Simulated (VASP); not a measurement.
The system is MgO.

```
CELL_PARAMETERS angstrom
3.37266 0.00000 0.00000
-1.68633 2.92081 0.00000
0.00000 0.00000 5.08061
ATOMIC_POSITIONS crystal
Mg 0.66667 0.33333 0.50216
Mg 0.33333 0.66667 0.00216
O 0.66667 0.33333 0.90244
O 0.33333 0.66667 0.40244
```

Base run:

| Item | Value |
| --- | --- |
| Program | VASP 6.6.1 |
| Functional | LDA |
| Potentials or basis | VASP PAW LDA potentials, release 64 (Mg, O) |
| Cutoff | 520 eV |
| k mesh | 9 × 9 × 6 |
| Occupations | fermi-dirac, width 0.05 eV |
| Spin | no spin polarisation |

Its results: band gap on the k mesh 3.05 eV, direct; pressure -11.3 GPa; largest force 0.102 eV/Å.

Q: The run is repeated on the same cell with these changes: potentials or basis from VASP PAW LDA potentials, release 64 (Mg, O) to VASP PAW LDA potentials, release 64 (Mg_sv, O); cutoff from 520 eV to 600 eV; further incar settings from ALGO = Normal; EDIFF = 1e-06; NBANDS = 16 to ALGO = Normal; EDIFF = 1e-06; NBANDS = 24; valence electrons from 16 to 32. What comes out?

A: Band gap on the k mesh 3.06 eV, direct; pressure -10.0 GPa; largest force 0.081 eV/Å.

Caveats: the cutoff is under 1.25 times the usual one of these potentials, so pressure, stress and relaxed cells hold a basis-set (Pulay) error (some runs).

A k mesh can miss the band edges.

A closer look at the VASP input:

There is a fault in the input of one of the VASP runs behind these results (MgO, LDA, 9×9×6 mesh, Mg_sv). ENCUT = 600 eV leaves little margin over the default cutoff (ENMAX) of the Mg_sv potential. An incomplete basis shows most in the stress, where it acts as a false pressure (Pulay stress), and so also in a relaxed cell. The usual choice for stresses is about 1.3 times the largest ENMAX.

The run was repeated with this line in the INCAR, and nothing else changed:

```
ENCUT = 650
```

|  | first run | second run |
| --- | --- | --- |
| pressure (GPa) | -9.99 | -10.28 |
| gap on the k mesh (eV) | 3.06 | 3.06 |
| largest force on an atom (eV/Å) | 0.081 | 0.082 |

With the change the pressure falls by 0.29 GPa. As far as this setting goes, the second run's values are the better ones. The other settings and the input cell are as before, and weren't tested.

Both runs used VASP 6.6.1, the later one in a build with local bug fixes that don't change this comparison. The second took 33 s on one core of an Intel Xeon Platinum 8259CL, on a shared host.

The runs were launched with `mpirun -np 1 vasp_std > vasp.out`.
